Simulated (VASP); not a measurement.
# Fe3Ge with SCAN: from relaxation to properties

Wanted: the relaxed cell of Fe3Ge and its properties. The steps: relaxing cell and atoms (SCAN), second relaxation, density, ELF and potential (SCAN), bands along the symmetry lines (SCAN), total and projected DOS (SCAN), band structure (SCAN + SOC), volume scan with SCAN, fit for SCAN, field gradients at the nuclei (SCAN) and band structure (SCAN), changed input. The start is a cell from a database of measured crystal structures.

Program: VASP 6.6.1. Level of theory: SCAN, spin-polarised from a ferromagnetic start; plane waves and PAW (Fe, Ge_d). Results are calculated unless marked as measured.

This is a report of a sequence of runs, with most program output left out.

## 1. The structure

Before any relaxation, the start is as follows. Symmetry: P6_3/mmc, No. 194, hexagonal system. Conventional cell: a = 5.169 Å, b = 5.169 Å, c = 4.222 Å, α = 90.00°, β = 90.00°, γ = 120.00°. Nearest to Fe lie 8 Fe at 2.50 to 2.67 Å and 4 Ge at 2.58 to 2.61 Å. Nearest to Ge lie 12 Fe at 2.58 to 2.61 Å. Farther neighbours are not listed.

## 2. Relaxing cell and atoms (SCAN)

Properties are meant for the cell that this level of theory prefers, so cell and atoms are relaxed first (ISIF = 3) until forces and stress are small; EDIFFG sets the threshold. SCAN adds the kinetic-energy density; it is numerically more delicate than r2SCAN.

INCAR reads:

```
SYSTEM = Fe3Ge
PREC = Accurate
ENCUT = 410
EDIFF = 1E-06
NELM = 100
ISMEAR = 1
SIGMA = 0.2
LREAL = .FALSE.
ALGO = Normal
METAGGA = SCAN
LASPH = .TRUE.
NBANDS = 62
ISPIN = 2
MAGMOM = 3 3 3 3 3 3 0 0
LMAXMIX = 4
LORBIT = 11
LWAVE = .FALSE.
LCHARG = .FALSE.
KPAR = 4
IBRION = 2
NSW = 60
ISIF = 3
EDIFFG = -0.01
```

POSCAR reads:

```
Fe3Ge
1.0
    5.1690000000      0.0000000000      0.0000000000
   -2.5845000000      4.4764853122      0.0000000000
    0.0000000000      0.0000000000      4.2220000000
Fe Ge
6 2
Direct
    0.8390000000      0.6780000000      0.2500000000
    0.1610000000      0.8390000000      0.7500000000
    0.3220000000      0.1610000000      0.2500000000
    0.1610000000      0.3220000000      0.7500000000
    0.8390000000      0.1610000000      0.2500000000
    0.6780000000      0.8390000000      0.7500000000
    0.3333333333      0.6666666667      0.2500000000
    0.6666666667      0.3333333333      0.7500000000
```

KPOINTS reads:

```
Automatic mesh
0
Gamma
5 5 5
0 0 0
```

PAW data sets: Fe and Ge_d (PBE family, release 64).

The run is started by

```
mpirun -np 4 vasp_std
```

Run time: 15 min. Hardware: 4 MPI ranks of Intel Xeon Platinum 8259CL at 2.50GHz (Skylake/Cascade Lake), shared host; peak memory 1.1 GiB; 49 min of CPU time.

The magnetic state follows from one typed start and may not be the lowest. The k-mesh is coarse for a metal. SCAN-type functionals tend to overstate the moments of itinerant magnets. The PAW data sets were made with PBE, which is usual practice but a small mismatch for other functionals. The run keeps the 24 symmetry operations of its start, so it cannot find a distortion of lower symmetry.

Relaxation path:

| step | energy less that of the first step (eV) | largest force (eV/Å) | pressure (GPa) | volume (Å³) |
| --- | --- | --- | --- | --- |
| 1 | 0.0000 | 0.0458 | -3.87 | 97.69 |
| 2 | -0.0283 | 0.1308 | 3.87 | 93.58 |
| 3 | -0.0406 | 0.0782 | 1.26 | 94.88 |
| 4 | -0.0391 | 0.0492 | -0.07 | 95.56 |
| 5 | -0.0394 | 0.0511 | 0.01 | 95.51 |
| 6 | -0.0399 | 0.0182 | 0.03 | 95.47 |
| 7 | -0.0400 | 0.0095 | 0.03 | 95.46 |

| conventional cell, symmetrised | before | after | change |
| --- | --- | --- | --- |
| a (Å) | 5.169 | 5.124 | -0.9 % |
| b (Å) | 5.169 | 5.124 | -0.9 % |
| c (Å) | 4.222 | 4.198 | -0.6 % |
| volume (Å³/atom) | 12.21 | 11.93 | -2.3 % |

The relaxed structure:

```xyz
8
Lattice="5.1242 0.0000 0.0000 -2.5621 4.4377 0.0000 0.0000 0.0000 4.1980" Properties=species:S:1:pos:R:3 pbc="T T T"
Fe    2.5621    3.0071    1.0495
Fe   -1.3232    3.7224    3.1485
Fe    1.2389    0.7153    1.0495
Fe    0.0000    1.4306    3.1485
Fe    3.8853    0.7153    1.0495
Fe    1.3232    3.7224    3.1485
Ge    0.0000    2.9585    1.0495
Ge    2.5621    1.4792    3.1485
```

Numbers from this step:

* electrons: 76
* bands: 62
* irreducible k-points: 15
* symmetry operations: 24
* free energy (TOTEN): -147.7608 eV
* energy at zero smearing: -147.7621 eV
* Fermi energy: 7.458 eV
* pressure: 0.03363 GPa
* moment of the cell, from the last line of the log: 14.76 μB
* metallic: yes
* SCF cycles over all ionic steps: 90

Spin moment in the PAW sphere by atom:

| atom | spin moment in the PAW sphere (μB) |
| --- | --- |
| Fe1 | 2.52 |
| Fe2 | 2.52 |
| Fe3 | 2.52 |
| Fe4 | 2.52 |
| Fe5 | 2.52 |
| Fe6 | 2.52 |
| Ge7 | -0.13 |
| Ge8 | -0.13 |

It ends with a largest force of 0.010 eV/Å and a pressure of 0.03 GPa. The volume lies -2.3 % from that of the database's start, which holds the thermal and zero-point expansion of its experiment.

## 3. Second relaxation

A relaxation keeps the plane waves of the cell it began with, so it is repeated from the new cell, on a basis made for it.

INCAR is that of step 2.

POSCAR reads:

```
Fe3Ge
1.0
    5.1242062926      0.0000000000      0.0000000000
   -2.5621031463      4.4376928237      0.0000000000
    0.0000000000      0.0000000000      4.1980405862
Fe Ge
6 2
Direct
    0.8388153241      0.6776306482      0.2500000000
    0.1611846759      0.8388153241      0.7500000000
    0.3223693518      0.1611846759      0.2500000000
    0.1611846759      0.3223693518      0.7500000000
    0.8388153241      0.1611846759      0.2500000000
    0.6776306482      0.8388153241      0.7500000000
    0.3333333333      0.6666666667      0.2500000000
    0.6666666667      0.3333333333      0.7500000000
```

KPOINTS is that of step 2.

The run is started by

```
mpirun -np 4 vasp_std
```

Run time: 3.2 min. Hardware: 4 MPI ranks; peak memory 1.1 GiB.

Little changed from the start: no atom moved by 0.005 Å and no cell edge by 0.1 %.

This step gave:

- free energy (TOTEN): -147.7537 eV
- energy at zero smearing: -147.7549 eV
- pressure: -0.004836 GPa
- SCF cycles over all ionic steps: 21

It ends with a largest force of 0.009 eV/Å and a pressure of 0.00 GPa. The volume moved by under 0.01 %: the run met its threshold at the first step.

(Continued.)

[Lines on the potential files, build, host, timing and source positions are cut from VASP's logs without a mark.]

[Logs are printed without paths, hosts, clocks, repeated set-up lines and the standing remarks that a program may print on its own settings, such as how far it seeks lower states.]

[Hosts, paths, dates, database ids (printed as entryN), source tags and the programs' standing remarks are cut or masked in the printed files.]

[In band tables of VASP the shares of atoms and orbitals are scaled to a sum of 1 inside the atoms' spheres.]
